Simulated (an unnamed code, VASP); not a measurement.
**Two plane-wave programs on MgO**

```
CELL_PARAMETERS angstrom
2.89395 0.00000 0.00000
-1.44698 2.50623 0.00000
0.00000 0.00000 2.76007
ATOMIC_POSITIONS crystal
Mg 0.00000 0.00000 0.00000
O 0.33333 0.66667 0.50000
```

Change from the starting cell: strain -0.015 along x and y, +0.030 along z, atoms carried along.

Alike in both runs: task single point; functional LDA; k mesh 9 × 9 × 8; occupations gaussian, width 0.05 eV; no spin polarisation.

|  | VASP | unnamed code |
| --- | --- | --- |
| version | VASP 6.6.1 | unnamed code |
| potentials or method | VASP PAW LDA potentials, release 64 (Mg_sv, O), cutoff 600 eV | scalar-relativistic, plane waves, PAW |
| valence electrons in the cell | 16 | 16 |

The unnamed code gave:

* gap on the k mesh at the Fermi level (eV): 2.75
* least direct gap on the mesh (eV): 3.17

Problem. Estimate VASP's values.

Solution. gap on the k mesh at the Fermi level (eV): 2.77; least direct gap on the mesh (eV): 3.20.

LDA's correlation is that of Perdew and Zunger in VASP and of Perdew and Wang (1992) in the unnamed code.

Noted on VASP's run: the cutoff is short for stress, so the pressure is rough.

A second look at the settings:

A setting needs another look in the VASP run above. ENCUT = 600 eV leaves little margin over the default cutoff (ENMAX) of the Mg_sv potential. An incomplete basis shows most in the stress, where it acts as a false pressure (Pulay stress), and so also in a relaxed cell. The usual choice for stresses is about 1.3 times the largest ENMAX.

The run was repeated with this line in the INCAR, and nothing else changed:

```
ENCUT = 650
```

|  | first run | second run |
| --- | --- | --- |
| pressure (GPa) | -10.01 | -10.33 |
| gap on the k mesh (eV) | 2.77 | 2.77 |

With the change the pressure falls by 0.32 GPa. As far as this setting goes, the second run's values are the better ones. The other settings and the input cell are as before, and weren't tested.

Both runs used VASP 6.6.1, the later one in a build with local bug fixes that don't change this comparison.

The VASP run was launched with:

```sh
cat potpaw_LDA.64/Mg_sv/POTCAR potpaw_LDA.64/O/POTCAR > POTCAR
mpirun -np 1 vasp_std > vasp.out
```
